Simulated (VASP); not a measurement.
# Fe (P1) in VASP: single point with PBE

Aim: the single point of Fe with PBE.

Everything below comes from runs of VASP 6.6.1. Logs are shortened: lines on timing, memory, paths and dates and some standing lists are left out, and cuts for length are marked.

**1. Starting point**

The typed cell holds 16 atoms: a = 6.014 Å, b = 6.014 Å, c = 6.014 Å, α = 90.00°, β = 90.00°, γ = 90.00°.

The cell was built by a generator and needn't be a form met in nature.

**2. Single point, PBE**

Input file INCAR:

```
PREC = Accurate
ENCUT = 520
EDIFF = 1E-6
ISMEAR = -1
SIGMA = 0.17
LREAL = Auto
LASPH = True
NELM = 100
ALGO = Fast
ISIF = 2
LWAVE = False
LCHARG = False
GGA = PE
NBANDS = 78
```

Input file KPOINTS:

```
Automatic mesh
0
Gamma
  2 2 2
```

Input file POSCAR:

```
Fe
1.0
    6.0137380000      0.0000000000      0.0000000000
    0.0000000000      6.0137380000      0.0000000000
    0.0000000000      0.0000000000      6.0137380000
Fe
16
Direct
    0.0238786592      0.0651508263      0.0674123149
    0.5525348793     -0.0598961910     -0.0568032728
   -0.0199044255      0.4303978657      0.1256955325
    0.0182914520      0.0075493811      0.5231355274
    0.3554361697      0.2527712381      0.1701437608
    0.5845449203      0.5478123590      0.0057202359
    0.5230357558     -0.0055206928      0.5409447502
    0.6925476301      0.2170363923      0.3210981257
   -0.0392933646      0.4695914588      0.5154032317
    0.2252675457      0.7520447349      0.2363421885
    0.2982670678      0.2303891523      0.7893759256
    0.4553573834      0.4764923247      0.4867355379
    0.7857508924      0.8111926393      0.2593229037
    0.7870312940      0.1989943692      0.7549879958
    0.2531703243      0.7579645139      0.8177609334
    0.8130716702      0.7988542234      0.7450773546
```

Potentials or basis: VASP PAW PBE potentials, release 64 (Fe).

Started as:

```bash
$ cat potpaw_PBE.64/Fe/POTCAR > POTCAR
$ mpirun -np 1 vasp_std > vasp.out
```

OUTCAR:

```text
PREC = Accurate
   ENCUT = 520
   EDIFF = 1E-6
   ISMEAR = -1
   LREAL = Auto
   LASPH = True
   NELM = 100
   ISIF = 2
   GGA = PE

 ion  position               nearest neighbor table
   1  0.024  0.065  0.067-   3 2.24   5 2.37  13 2.39  10 2.46  14 2.49  11 2.55   8 2.67  15 2.75
                             4 2.76  16 2.82   2 3.03
   2  0.553  0.940  0.943-  16 2.14  15 2.24  14 2.39   6 2.40   7 2.45  13 2.49  11 2.50   5 2.61
                            10 2.87   8 2.94   1 3.03
   3  0.980  0.430  0.126-   1 2.24   9 2.36   8 2.45   5 2.51  10 2.52   6 2.58  13 2.69  14 2.87
                            11 3.03
   4  0.018  0.008  0.523-  16 2.21  14 2.28  13 2.42  10 2.62   8 2.63  11 2.68  15 2.72   1 2.76
                             9 2.80   7 2.98   7 3.04
   5  0.355  0.253  0.170-   8 2.23  11 2.32   1 2.37  12 2.41   6 2.45   3 2.51   2 2.61   7 2.90
[... 9 lines left out ...]
  10  0.225  0.752  0.236-   1 2.46   3 2.52  15 2.52   4 2.62  12 2.63  13 2.67   6 2.85   9 2.87
                             2 2.87   7 2.95
  11  0.298  0.230  0.789-   5 2.32   7 2.46   2 2.50  12 2.53   1 2.55   4 2.68  15 2.86   6 2.88
                            14 2.95   9 2.98   3 3.03  14 3.09
  12  0.455  0.476  0.487-   8 2.34   5 2.41  11 2.53  10 2.63  15 2.88   7 2.95   9 2.98   6 3.03
                             9 3.04  14 3.06
  13  0.786  0.811  0.259-   1 2.39   4 2.42   2 2.49   6 2.51   8 2.53   7 2.57  10 2.67   3 2.69
                             9 2.77  16 2.93  16 3.10
  14  0.787  0.199  0.755-   4 2.28   7 2.39   2 2.39   9 2.41  16 2.41   1 2.49   8 2.67   6 2.86
                             3 2.87  11 2.95  12 3.06  11 3.09
  15  0.253  0.758  0.818-   2 2.24  10 2.52   6 2.62  16 2.69   4 2.72   7 2.73   1 2.75  11 2.86
                            12 2.88   9 3.07
  16  0.813  0.799  0.745-   2 2.14   4 2.21  14 2.41   7 2.44   9 2.57   6 2.57  15 2.69   1 2.82
                            13 2.93  13 3.10

  LATTYP: Found a simple cubic cell.
 ALAT       =     6.0137380000

  Lattice vectors:

 A1 = (   6.0137380000,   0.0000000000,   0.0000000000)
 A2 = (   0.0000000000,   6.0137380000,   0.0000000000)
 A3 = (   0.0000000000,   0.0000000000,   6.0137380000)

Analysis of symmetry for initial positions (statically):
=====================================================================
 Subroutine PRICEL returns:
 Original cell was already a primitive cell.

 Routine SETGRP: Setting up the symmetry group for a
 simple cubic supercell.

 Subroutine GETGRP returns: Found  1 space group operations
 (whereof  1 operations were pure point group operations)
 out of a pool of 48 trial point group operations.

The static configuration has the point symmetry C_1 .

Analysis of symmetry for dynamics (positions and initial velocities):
=====================================================================
 Subroutine PRICEL returns:
 Original cell was already a primitive cell.

 Routine SETGRP: Setting up the symmetry group for a
 simple cubic supercell.

 Subroutine GETGRP returns: Found  1 space group operations
 (whereof  1 operations were pure point group operations)
 out of a pool of 48 trial point group operations.

The dynamic configuration has the point symmetry C_1 .

 Subroutine INISYM returns: Found  1 space group operations
 (whereof  1 operations are pure point group operations),
 and found     1 'primitive' translations

----------------------------------------------------------------------------------------

                                     Primitive cell

  volume of cell :     217.4871

  direct lattice vectors                    reciprocal lattice vectors
     6.013738000  0.000000000  0.000000000     0.166285927  0.000000000  0.000000000
     0.000000000  6.013738000  0.000000000     0.000000000  0.166285927  0.000000000
     0.000000000  0.000000000  6.013738000     0.000000000  0.000000000  0.166285927

  length of vectors
     6.013738000  6.013738000  6.013738000     0.166285927  0.166285927  0.166285927

  position of ions in fractional coordinates (direct lattice)
     0.023878659  0.065150826  0.067412315
     0.552534879  0.940103809  0.943196727
     0.980095574  0.430397866  0.125695533
     0.018291452  0.007549381  0.523135527
     0.355436170  0.252771238  0.170143761
     0.584544920  0.547812359  0.005720236
[... 8 lines left out ...]
     0.253170324  0.757964514  0.817760933
     0.813071670  0.798854223  0.745077355

  ion indices of the primitive-cell ions
   primitive index   ion index
                 1           1
                 2           2
                 3           3
                 4           4
                 5           5
                 6           6
[... 8 lines left out ...]
                15          15
                16          16

----------------------------------------------------------------------------------------

 KPOINTS: Automatic mesh

Automatic generation of k-mesh.
 Grid dimensions read from file:
 generate k-points for:    2    2    2

 Generating k-lattice:

  Cartesian coordinates                     Fractional coordinates (reciprocal lattice)
     0.083142964  0.000000000  0.000000000     0.500000000  0.000000000  0.000000000
     0.000000000  0.083142964  0.000000000     0.000000000  0.500000000  0.000000000
     0.000000000  0.000000000  0.083142964     0.000000000  0.000000000  0.500000000

  Length of vectors
     0.083142964  0.083142964  0.083142964

  Shift w.r.t. Gamma in fractional coordinates (k-lattice)
     0.000000000  0.000000000  0.000000000

 Subroutine IBZKPT returns following result:
 ===========================================

 Found      8 irreducible k-points:

 Following reciprocal coordinates:
            Coordinates               Weight
  0.000000  0.000000  0.000000      1.000000
  0.500000  0.000000  0.000000      1.000000
  0.000000  0.500000  0.000000      1.000000
  0.000000  0.000000  0.500000      1.000000
  0.500000  0.500000  0.000000      1.000000
  0.000000  0.500000  0.500000      1.000000
  0.500000  0.000000  0.500000      1.000000
  0.500000  0.500000  0.500000      1.000000
   k-points           NKPTS =      8   k-points in BZ     NKDIM =      8   number of bands    NBANDS=     78
   number of dos      NEDOS =    301   number of ions     NIONS =     16
   total plane-waves  NPLWV = 110592
   dimension x,y,z NGX =    48 NGY =   48 NGZ =   48
   dimension x,y,z NGXF=    96 NGYF=   96 NGZF=   96
   ions per type =              16
   NGX,Y,Z   is equivalent  to a cutoff of  13.27, 13.27, 13.27 a.u.
   NGXF,Y,Z  is equivalent  to a cutoff of  26.54, 26.54, 26.54 a.u.
 SYSTEM =  unknown system
   PREC   = accura    normal or accurate (medium, high low for compatibility)
   ISTART =      0    job   : 0-new  1-cont  2-samecut
   ICHARG =      2    charge: 1-file 2-atom 10-const
   ISPIN  =      1    spin polarized calculation?
   LNONCOLLINEAR =      F non collinear calculations
   LSORBIT =      F    spin-orbit coupling
   LASPH  =      T    aspherical Exc in radial PAW
   ENCUT  =  520.0 eV  38.22 Ry    6.18 a.u.  11.18 11.18 11.18*2*pi/ulx,y,z
   NELM   =    100;   NELMIN=  2; NELMDL= -5     # of ELM steps
   EDIFF  = 0.1E-05   stopping-criterion for ELM
   LREAL  =      T    real-space projection
   EDIFFG = 0.1E-04   stopping-criterion for IOM
   NSW    =      0    number of steps for IOM
   IBRION =     -1    ionic relax: 0-MD 1-quasi-New 2-CG
   NFREE  =      0    steps in history (QN), initial steepest desc. (CG)
   ISIF   =      2    stress and relaxation
   ISYM   =      2    0-nonsym 1-usesym 2-fastsym
   POTIM  = 0.5000    time-step for ionic-motion
   TEBEG  =    0.0;   TEEND  =   0.0 temperature during run
   PSTRESS=    0.0 pullay stress
   NELECT =     128.0000    total number of electrons
   NUPDOWN=      -1.0000    fix difference up-down
   EMIN   =  10.00;   EMAX   =-10.00  energy-range for DOS
   EFERMI =   0.00;   METHOD = LEGACY
   ISMEAR =    -1;   SIGMA  =   0.17  broadening in eV -4-tet -1-fermi 0-gaus
   EFERMI_NEDOS =   21; number of points for ismear=-14 and -15
   IALGO  =     68    algorithm
   IMIX   =      4    mixing-type and parameters
     AMIX     =   0.40;   BMIX     =  1.00
     AMIX_MAG =   1.60;   BMIX_MAG =  1.00
  volume/ion in A,a.u.               =      13.59        91.73
  Fermi-wavevector in a.u.,A,eV,Ry     =   1.371935  2.592582 25.608976  1.882207
  Thomas-Fermi vector in A             =   2.497588
   LORBIT       =      0    0 simple, 1 ext, 2 COOP (PROOUT), +10 PAW based schemes
   GGA     = PE    functional components
   LHFCALC =     F    Hartree Fock is set to
   AEXX    =    0.0000 exact exchange contribution
   IVDW    =     0    specifies the selected vdW correction
   LEPSILON=     F    determine dielectric tensor
   LRPA    =     F    only Hartree local field effects (RPA)
 non-spin polarized calculation
 RMM-DIIS sequential band-by-band and
  energy-cutoff  :      520.00
  volume of cell :      217.49
 maximum number of plane-waves:      5904
 NGX is ok and might be reduce to    48
   NGX = 23   NGY = 23   NGZ = 23

 number of electron     128.0000002 magnetization

 Free energy of the ion-electron system (eV)
  ---------------------------------------------------
  ext. energy  EPLUGINS =         0.00000000
  ---------------------------------------------------
  free energy    TOTEN  =      -118.90226481 eV

  energy without entropy =     -114.93232475  energy(sigma->0) =     -116.91729478

 E-fermi :   4.2276     XC(G=0): -12.0742

 val. band max:        4.2243732702   @ k =   0.0000   0.0000   0.5000
 cond. band min:       4.2305116994   @ k =   0.5000   0.5000   0.0000
 fundamental gap:      0.0061384292
 Fermi energy:         4.2275783426

 k-point     1 :       0.0000    0.0000    0.0000
  band No.  band energies     occupation
      1      -3.2350      2.00000
      2      -0.0645      2.00000
      3       0.0609      2.00000
      4       0.1572      2.00000
      5       0.2742      2.00000
      6       0.3915      2.00000
[... 621 lines left out ...]
     75       4.6401      0.16237
     76       4.7192      0.10510
 [bands above 76 left out]

------------------------ aborting loop because EDIFF is reached ----------------------------------------

  FORCE on cell =-STRESS in cart. coord.  units (eV):
  Direction    XX          YY          ZZ          XY          YZ          ZX
  --------------------------------------------------------------------------------------
  -------------------------------------------------------------------------------------
  Total      -31.6453755    -33.5097064    -34.6137256      2.1249086     -0.8643713     -3.4515067
  in kB     -233.1241821   -246.8582784   -254.9913328     15.6537113     -6.3676241    -25.4264535
  external PRESSURE =    -244.9912644 kB  Pullay stress =       0.0000000 kB

 VOLUME and BASIS-vectors are now :
 -----------------------------------------------------------------------------
  energy-cutoff  :      520.00
  volume of cell :      217.49
      direct lattice vectors                 reciprocal lattice vectors
     6.013738000  0.000000000  0.000000000     0.166285927  0.000000000  0.000000000
     0.000000000  6.013738000  0.000000000     0.000000000  0.166285927  0.000000000
     0.000000000  0.000000000  6.013738000     0.000000000  0.000000000  0.166285927

 POSITION                                       TOTAL-FORCE (eV/Angst)
 -----------------------------------------------------------------------------------
      0.14360      0.39180      0.40540        -0.441902     -0.674280     -0.105212
      3.32280      5.65354      5.67214        -1.298935      0.426059      1.824396
      5.89404      2.58830      0.75590         0.150055      0.979021     -0.474556
      0.11000      0.04540      3.14600         1.639290      0.477989     -0.946216
      2.13750      1.52010      1.02320        -0.746346     -0.079047      0.188733
      3.51530      3.29440      0.03440        -0.308644     -0.373816      0.326262
[... 8 lines left out ...]
      1.52250      4.55820      4.91780        -0.611537      0.011664     -0.188264
      4.88960      4.80410      4.48070         0.892479     -1.026371     -0.175285
 -----------------------------------------------------------------------------------
    total drift:                               -0.001731      0.003126      0.001543

  FREE ENERGIE OF THE ION-ELECTRON SYSTEM (eV)
  ---------------------------------------------------
  free  energy   TOTEN  =      -118.9022648120 eV

  energy  without entropy=     -114.9323247509  energy(sigma->0) =     -116.91729478
```

It took 8 min on 1 thread of Intel Xeon 6975P-C (Granite Rapids), shared host; peak memory 0.38 GiB.

What came out:

```yaml
Free_energy: -118.9023 eV
Pressure: -24.5 GPa
Largest_force: 2.280 eV/Å
Band_gap_on_the_k_mesh: none (metal or under the smearing width)
```

Forces on the atoms (eV/Å):
```
Fe  -0.442 -0.674 -0.105
Fe  -1.299  0.426  1.824
Fe   0.150  0.979 -0.475
Fe   1.639  0.478 -0.946
Fe  -0.746 -0.079  0.189
Fe  -0.309 -0.374  0.326
Fe  -1.337 -1.298  0.395
Fe   1.463  0.474 -0.912
Fe   0.484  0.322 -0.320
Fe   0.162 -0.489 -0.070
Fe  -0.161  0.335 -0.334
Fe   0.041  0.549  0.425
Fe   0.100 -0.745 -0.002
Fe  -0.026  1.112  0.368
Fe  -0.612  0.012 -0.188
Fe   0.892 -1.026 -0.175
```

Caveat: the k mesh is coarse (spacing up to 0.52 Å⁻¹), so the values aren't converged; so large a pressure means that the cell lies far from this level's equilibrium, or that cutoff or potentials fall short; the run has no spin polarisation; forces of over 1 eV/Å show positions far from the minimum, so gaps and moduli don't describe the material at rest. Spin polarisation is off, so any magnetic state and its effect on volume and gap are missing.

The «fundamental gap» in VASP's log is the distance between the sampled levels on either side of the Fermi energy, which even a metal has on a finite mesh.

A second look at the settings:

The output of the VASP run above holds a warning:

```
Your highest band is occupied at some k-points! Unless you are
performing a calculation for an insulator or semiconductor, without
unoccupied bands, you have included TOO FEW BANDS!! Please increase
the parameter NBANDS in file INCAR to ensure that the highest band
is unoccupied at all k-points. It is always recommended to include
a few unoccupied bands to accelerate the convergence of
molecular-dynamics runs (even for insulators or semiconductors),
since the presence of unoccupied bands improves wavefunction
prediction and helps to suppress 'band-crossings'.
```

With 78 bands the highest one wasn't always empty. A run without an empty band can't tell whether further states should be occupied, and if they should, its results are off.

So the calculation was run again with this line in the INCAR, all else as before:

```
NBANDS = 110
```

The warning no longer appears.

|  | first run | second run |
| --- | --- | --- |
| energy per atom, σ → 0 (eV) | -7.3073 | -7.3044 |
| pressure (GPa) | -24.50 | -24.38 |
| largest force on an atom (eV/Å) | 2.280 | 2.284 |

With the change the energy per atom rises by 0.0029 eV. As far as this setting goes, the second run's values are the better ones. The other settings and the input cell are as before, and weren't tested.

Both runs used VASP 6.6.1, the later one in a build with local bug fixes that don't change this comparison. The second took 12 min on one core of an Intel Xeon Platinum 8259CL, on a shared host.
